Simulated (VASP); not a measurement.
# HfS2 (P-3m1) in VASP: G0W0 quasiparticle levels with PBEsol

Aim: the G0W0 quasiparticle levels of HfS2 with PBEsol.

Everything below comes from runs of VASP 6.6.1. Logs are shortened: lines on timing, memory, paths and dates and some standing lists are left out, and cuts for length are marked.

## (1) The cell of the first run

The structure is trigonal, space group P-3m1 (No. 164). Conventional cell: a = 3.640 Å, b = 3.640 Å, c = 6.056 Å, α = 90.00°, β = 90.00°, γ = 120.00°. Hf (site symmetry -3m) has 6 S at 2.54 Å within 3.4 Å. S (site symmetry 3m) has 3 Hf at 2.54 Å within 3.4 Å.

## (2) G0W0 quasiparticle levels, PBEsol

POSCAR reads:

```
HfS2
1.0
    3.6396640000      0.0000000000      0.0000000000
   -1.8198320000      3.1520414852      0.0000000000
    0.0000000000      0.0000000000      6.0555620000
Hf S
1 2
Direct
    0.0000000000      0.0000000000      0.0000000000
    0.6666666667      0.3333333333      0.7639500000
    0.3333333333      0.6666666667      0.2360500000
```

INCAR.step1 reads:

```
ALGO = Normal
EDIFF = 1E-8
ENCUT = 500
GGA = PS
ISMEAR = 0
LASPH = True
LCHARG = False
LREAL = False
LWAVE = True
NELM = 60
PREC = Accurate
SIGMA = 0.01
```

INCAR.step2 reads:

```
ALGO = Exact
EDIFF = 1E-8
ENCUT = 500
GGA = PS
ISMEAR = 0
ISTART = 1
LASPH = True
LCHARG = False
LOPTICS = True
LREAL = False
LWAVE = True
NBANDS = 112
NELM = 1
PREC = Accurate
SIGMA = 0.01
```

INCAR.step3 reads:

```
ALGO = EVGW0
EDIFF = 1E-8
ENCUT = 500
ENCUTGW = 80.0
GGA = PS
ISMEAR = 0
ISTART = 1
LASPH = True
LCHARG = False
LREAL = False
LWAVE = False
NBANDS = 112
NBANDSGW = 20
NELMGW = 1
NOMEGA = 48
PREC = Accurate
PRECFOCK = Fast
SIGMA = 0.01
```

KPOINTS reads:

```
k-points
0
Gamma
  3 3 2
```

Potentials or basis: VASP PAW PBE potentials, release 64 (Hf_sv_GW, S_GW).

Command:

```
$ cat potpaw_PBE.64/Hf_sv_GW/POTCAR potpaw_PBE.64/S_GW/POTCAR > POTCAR
$ cp INCAR.step1 INCAR
$ mpirun -np 1 vasp_std > vasp.out
$ cp INCAR.step2 INCAR
$ mpirun -np 1 vasp_std > vasp.out
$ cp INCAR.step3 INCAR
$ mpirun -np 1 vasp_std > vasp.out
```

OUTCAR:

```text
EDIFF = 1E-8
   ENCUT = 500
   ENCUTGW = 80.0
   GGA = PS
   ISMEAR = 0
   ISTART = 1
   LASPH = True
   LREAL = False
   NELMGW = 1
   PREC = Accurate
   PRECFOCK = Fast

 ion  position               nearest neighbor table
   1  0.000  0.000  0.000-   2 2.54   3 2.54   3 2.54   2 2.54   2 2.54   3 2.54
   2  0.667  0.333  0.764-   1 2.54   1 2.54   1 2.54
   3  0.333  0.667  0.236-   1 2.54   1 2.54   1 2.54

  LATTYP: Found a hexagonal cell.
 ALAT       =     3.6396640000
 C/A-ratio  =     1.6637695128

  Lattice vectors:

 A1 = (   3.6396640000,   0.0000000000,   0.0000000000)
 A2 = (  -1.8198320000,   3.1520414852,   0.0000000000)
 A3 = (   0.0000000000,   0.0000000000,   6.0555620000)

Analysis of symmetry for initial positions (statically):
=====================================================================
 Subroutine PRICEL returns:
 Original cell was already a primitive cell.

 Routine SETGRP: Setting up the symmetry group for a
 hexagonal supercell.

 Subroutine GETGRP returns: Found 12 space group operations
 (whereof 12 operations were pure point group operations)
 out of a pool of 24 trial point group operations.

The static configuration has the point symmetry D_3d.

Analysis of symmetry for dynamics (positions and initial velocities):
=====================================================================
 Subroutine PRICEL returns:
 Original cell was already a primitive cell.

 Routine SETGRP: Setting up the symmetry group for a
 hexagonal supercell.

 Subroutine GETGRP returns: Found 12 space group operations
 (whereof 12 operations were pure point group operations)
 out of a pool of 24 trial point group operations.

The dynamic configuration has the point symmetry D_3d.

 Subroutine INISYM returns: Found 12 space group operations
 (whereof 12 operations are pure point group operations),
 and found     1 'primitive' translations

----------------------------------------------------------------------------------------

                                     Primitive cell

  volume of cell :      69.4717

  direct lattice vectors                    reciprocal lattice vectors
     3.639664000  0.000000000  0.000000000     0.274750636  0.158627354  0.000000000
    -1.819832000  3.152041485  0.000000000     0.000000000  0.317254708  0.000000000
     0.000000000  0.000000000  6.055562000     0.000000000  0.000000000  0.165137439

  length of vectors
     3.639664000  3.639664000  6.055562000     0.317254708  0.317254708  0.165137439

  position of ions in fractional coordinates (direct lattice)
     0.000000000  0.000000000  0.000000000
     0.666666667  0.333333333  0.763950000
     0.333333333  0.666666667  0.236050000

  ion indices of the primitive-cell ions
   primitive index   ion index
                 1           1
                 2           2
                 3           3

----------------------------------------------------------------------------------------

 KPOINTS: k-points

Automatic generation of k-mesh.
 Grid dimensions read from file:
 generate k-points for:    3    3    2

 Generating k-lattice:

  Cartesian coordinates                     Fractional coordinates (reciprocal lattice)
     0.091583545  0.052875785  0.000000000     0.333333333 -0.000000000  0.000000000
     0.000000000  0.105751569  0.000000000     0.000000000  0.333333333  0.000000000
     0.000000000  0.000000000  0.082568719     0.000000000  0.000000000  0.500000000

  Length of vectors
     0.105751569  0.105751569  0.082568719

  Shift w.r.t. Gamma in fractional coordinates (k-lattice)
     0.000000000  0.000000000  0.000000000

 Subroutine IBZKPT returns following result:
 ===========================================

 Found      6 irreducible k-points:

 Following reciprocal coordinates:
            Coordinates               Weight
  0.000000  0.000000  0.000000      1.000000
  0.333333 -0.000000  0.000000      6.000000
  0.333333  0.333333  0.000000      2.000000
  0.000000  0.000000  0.500000      1.000000
  0.333333 -0.000000  0.500000      6.000000
  0.333333  0.333333  0.500000      2.000000
   k-points           NKPTS =      6   k-points in BZ     NKDIM =     18   number of bands    NBANDS=    112
   number of dos      NEDOS =    301   number of ions     NIONS =      3
   total plane-waves  NPLWV =  37632
   dimension x,y,z NGX =    28 NGY =   28 NGZ =   48
   dimension x,y,z NGXF=    56 NGYF=   56 NGZF=   96
   ions per type =               1   2
   NGX,Y,Z   is equivalent  to a cutoff of  12.79, 12.79, 13.18 a.u.
   NGXF,Y,Z  is equivalent  to a cutoff of  25.58, 25.58, 26.36 a.u.
 SYSTEM =  unknown system
   PREC   = accura    normal or accurate (medium, high low for compatibility)
   ISTART =      1    job   : 0-new  1-cont  2-samecut
   ICHARG =      0    charge: 1-file 2-atom 10-const
   ISPIN  =      1    spin polarized calculation?
   LNONCOLLINEAR =      F non collinear calculations
   LSORBIT =      F    spin-orbit coupling
   LASPH  =      T    aspherical Exc in radial PAW
   ENCUT  =  500.0 eV  36.75 Ry    6.06 a.u.   6.64  6.64 11.04*2*pi/ulx,y,z
   NELM   =     60;   NELMIN=  2; NELMDL=  0     # of ELM steps
   EDIFF  = 0.1E-07   stopping-criterion for ELM
   LREAL  =      F    real-space projection
   EDIFFG = 0.1E-06   stopping-criterion for IOM
   NSW    =      0    number of steps for IOM
   IBRION =     -1    ionic relax: 0-MD 1-quasi-New 2-CG
   NFREE  =      0    steps in history (QN), initial steepest desc. (CG)
   ISIF   =      0    stress and relaxation
   ISYM   =      3    0-nonsym 1-usesym 2-fastsym
   POTIM  = 0.5000    time-step for ionic-motion
   TEBEG  =    0.0;   TEEND  =   0.0 temperature during run
   PSTRESS=    0.0 pullay stress
   NELECT =      24.0000    total number of electrons
   NUPDOWN=      -1.0000    fix difference up-down
   EMIN   =  10.00;   EMAX   =-10.00  energy-range for DOS
   EFERMI =   0.00;   METHOD = LEGACY
   ISMEAR =     0;   SIGMA  =   0.01  broadening in eV -4-tet -1-fermi 0-gaus
   EFERMI_NEDOS =   21; number of points for ismear=-14 and -15
   IALGO  =     38    algorithm
   IMIX   =      4    mixing-type and parameters
     AMIX     =   0.40;   BMIX     =  1.00
     AMIX_MAG =   1.60;   BMIX_MAG =  1.00
  volume/ion in A,a.u.               =      23.16       156.27
  Fermi-wavevector in a.u.,A,eV,Ry     =   1.148707  2.170742 17.953272  1.319528
  Thomas-Fermi vector in A             =   2.285381
   LORBIT       =      0    0 simple, 1 ext, 2 COOP (PROOUT), +10 PAW based schemes
   GGA     = PS    functional components
   LHFCALC =     T    Hartree Fock is set to
   PRECFOCK=fast      Normal, Fast or Accurate (Low or Medium for compatibility)
   ENCUT4O =  -1.0   cutoff for four orbital integrals eV
   NKREDX  =     1    reduce k-point grid by
   NKREDY  =     1    reduce k-point grid by
   NKREDZ  =     1    reduce k-point grid by
   AEXX    =    1.0000 exact exchange contribution
   HFSCREEN=    0.0000 screening length (either q_TF or 0.3 A-1)
   HFSCREENC=   0.0000 screening length for correlation (either q_TF or 0.3 A-1)
   ENCUTFOCK=  -1.0 apply spherical cutoff to Coloumb kernel
   IVDW    =     0    specifies the selected vdW correction
   LEPSILON=     F    determine dielectric tensor
   LRPA    =     F    only Hartree local field effects (RPA)
   LRPAFORCE           =     F    calculate RPA forces
   ENCUTGW             =  80.0    cutoff for response function in eV
   ENCUTGWSOFT         =  64.0    soft cutoff for Coulomb kernel in GW response function in eV
   ENCUTLF             =  -1.0    cutoff for local field effects
   NELMGW              =     1    number of iterations in solving QP/BSE equation
   NELMHF              =     1    number of iterations in the inner HF iteration
   NKREDLFX            =     1    NKREDLFY  =   1   NKREDLFZ  =   1
 non-spin polarized calculation
 Gauss-broadening in eV      SIGMA  =   0.01
  energy-cutoff  :      500.00
  volume of cell :       69.47
 maximum number of plane-waves:      1798
 NGX is ok and might be reduce to    28
  NGX = 14; NGY = 14; NGZ = 24
   NGX = 13   NGY = 13   NGZ = 23
 maximum number of plane-waves:       116
 NGX is ok and might be reduce to    10

 QP shifts <psi_nk| G(iteration)W_0 |psi_nk>: iteration 1
 for sc-GW calculations column KS-energies equals QP-energies in previous step
 and V_xc(KS)=  KS-energies - (<T + V_ion + V_H > + <T+V_H+V_ion>^1  + <V_x>^1)

 k-point   1 :       0.0000    0.0000    0.0000
  band No.  KS-energies  QP-energies   sigma(KS)   V_xc(KS)     V^pw_x(r,r')   Z            occupation Imag(sigma)

      1     -58.0221     -59.0346     -22.4657     -20.7524     -35.0676       0.5910       2.0000       2.3967
      2     -26.6726     -28.1266     -21.3649     -19.3097     -27.9683       0.7075       2.0000       0.9525
      3     -26.5191     -27.9528     -21.4621     -19.4428     -28.0440       0.7099       2.0000       0.8449
      4     -26.5191     -27.9528     -21.4621     -19.4428     -28.0440       0.7099       2.0000       0.8449
      5      -8.8990      -9.4688     -13.8567     -13.0481     -21.1610       0.7047       2.0000       1.8435
      6      -7.2081      -7.7212     -14.6190     -13.8908     -21.4211       0.7047       2.0000       1.4956
[... 12 lines left out ...]
     19       9.8240      10.4486      -9.0421      -9.8210      -4.8109       0.8019       0.0000      -0.3744
     20      13.5676      14.4354      -9.5010     -10.5875      -4.7970       0.7986       0.0000      -0.5130

 k-point   2 :       0.3333   -0.0000    0.0000
  band No.  KS-energies  QP-energies   sigma(KS)   V_xc(KS)     V^pw_x(r,r')   Z            occupation Imag(sigma)

      1     -58.0174     -59.0397     -22.4714     -20.7563     -35.0672       0.5960       2.0000       2.3956
      2     -26.6636     -28.1104     -21.3458     -19.3035     -28.0457       0.7085       2.0000       0.9936
      3     -26.6440     -28.1064     -21.4004     -19.3394     -27.9897       0.7096       2.0000       0.8884
      4     -26.5515     -27.9906     -21.4423     -19.4133     -28.0526       0.7093       2.0000       0.8653
      5      -7.8982      -8.4268     -14.3167     -13.5643     -21.3092       0.7025       2.0000       1.6143
      6      -7.3216      -7.8042     -14.6209     -13.9315     -21.4874       0.7001       2.0000       1.5033
[... 12 lines left out ...]
     19      11.8751      12.6503     -10.2393     -11.2190      -5.5131       0.7912       0.0000      -0.5148
     20      13.0132      13.5608      -8.7183      -9.4052      -4.2059       0.7971       0.0000      -0.4718
[... 54 lines left out ...]
      3     -26.6441     -28.1019     -21.3997     -19.3391     -27.9881       0.7075       2.0000       0.8882
      4     -26.5516     -27.9881     -21.4422     -19.4133     -28.0528       0.7080       2.0000       0.8653
      5      -7.8146      -8.3242     -14.3891     -13.6619     -21.3715       0.7007       2.0000       1.5870
      6      -7.4129      -7.9176     -14.5358     -13.8170     -21.4093       0.7021       2.0000       1.5297
[... 12 lines left out ...]
     19      11.2287      11.8457      -9.6838     -10.4631      -5.1031       0.7918       0.0000      -0.4617
     20      13.5149      14.3718     -10.0209     -11.1046      -5.1187       0.7907       0.0000      -0.5823

 k-point   6 :       0.3333    0.3333    0.5000
  band No.  KS-energies  QP-energies   sigma(KS)   V_xc(KS)     V^pw_x(r,r')   Z            occupation Imag(sigma)

      1     -58.0151     -59.0403     -22.4743     -20.7583     -35.0670       0.5974       2.0000       2.3948
      2     -26.6508     -28.1039     -21.3634     -19.3165     -28.0569       0.7099       2.0000       0.9707
      3     -26.6508     -28.1039     -21.3634     -19.3165     -28.0569       0.7099       2.0000       0.9707
      4     -26.6315     -28.0952     -21.4153     -19.3544     -27.9880       0.7102       2.0000       0.8595
      5      -7.3209      -7.7970     -14.6518     -13.9726     -21.5182       0.7010       2.0000       1.4942
      6      -7.3209      -7.7970     -14.6518     -13.9726     -21.5182       0.7010       2.0000       1.4942
[... 12 lines left out ...]
     19      12.6711      13.3948     -11.1675     -12.0847      -6.2171       0.7891       0.0000      -0.5972
     20      12.8529      13.7171     -10.2259     -11.3178      -5.3243       0.7914       0.0000      -0.5817
```

Run time: 2.5 min. Hardware: 1 thread of Intel Xeon Platinum 8488C (Sapphire Rapids), shared host; peak memory 0.76 GiB.

Results:

```yaml
Band_gap_on_the_k_mesh_mean-field_level: 1.25 eV, indirect (least direct gap 1.89 eV)
Quasiparticle_gap: 2.40 eV
Least_direct_quasiparticle_gap: 3.25 eV
```

Mean-field levels at points of the mesh, in eV from the valence-band top:
```
           k point  band 10  band 11  band 12  band 13  band 14  band 15
(0.00, 0.00, 0.00)    -0.04     0.00     0.00     1.89     1.89     2.56
(0.00, 0.00, 0.50)    -1.63    -0.09    -0.09     1.86     1.86     2.82
```

Caveat: the k points lie up to 0.66 Å⁻¹ apart; screening cutoff and mesh are small and nothing is extrapolated, so the quasiparticle values aren't converged; spin-orbit coupling is left out, which moves the levels of the heavy elements.

A second look at the settings:

The output of the VASP run above holds a warning:

```
Automatic setting of frequency mesh for GW failed. Frequency mesh
properly not suitable for determining QP energies. Consider
increasing number of kpoints.
```

The frequency grid, with NOMEGA = 48 and OMEGAMAX left to VASP, is too coarse for a Kohn–Sham gap of 1.25 eV. By default VASP stretches the grid to reach the deepest valence level, and Hf_sv_GW holds deep semicore states, so few points are left for the transitions near the gap. The warning speaks of k-points, but it appears when OMEGAMAX/NOMEGA is more than about half the Kohn–Sham gap, and a denser frequency grid ends it on the same k mesh.

The run was repeated with these lines in the INCAR, all else as before:

```
NOMEGA = 96
OMEGAMAX = 30
```

The warning no longer appears. A third run, with NOMEGA = 192, tests whether that is enough.

|  | first run | second run | third run |
| --- | --- | --- | --- |
| quasiparticle gap (eV) | 2.40 | 2.15 | 2.12 |
| least direct quasiparticle gap (eV) | 3.25 | 2.96 | 2.93 |

The coarse grid made the gap 0.25 eV wider than the second run's. Refining further moves it by only 0.03 eV, so about 2.12 eV is the value to keep from these settings. The k mesh, the bands and the response cutoff are unchanged, so this says nothing about their convergence.

All runs used VASP 6.6.1, the later ones in a build with local bug fixes that don't change this comparison. The second took 80 s on one core of an Intel Xeon 6975P-C, on a shared host.
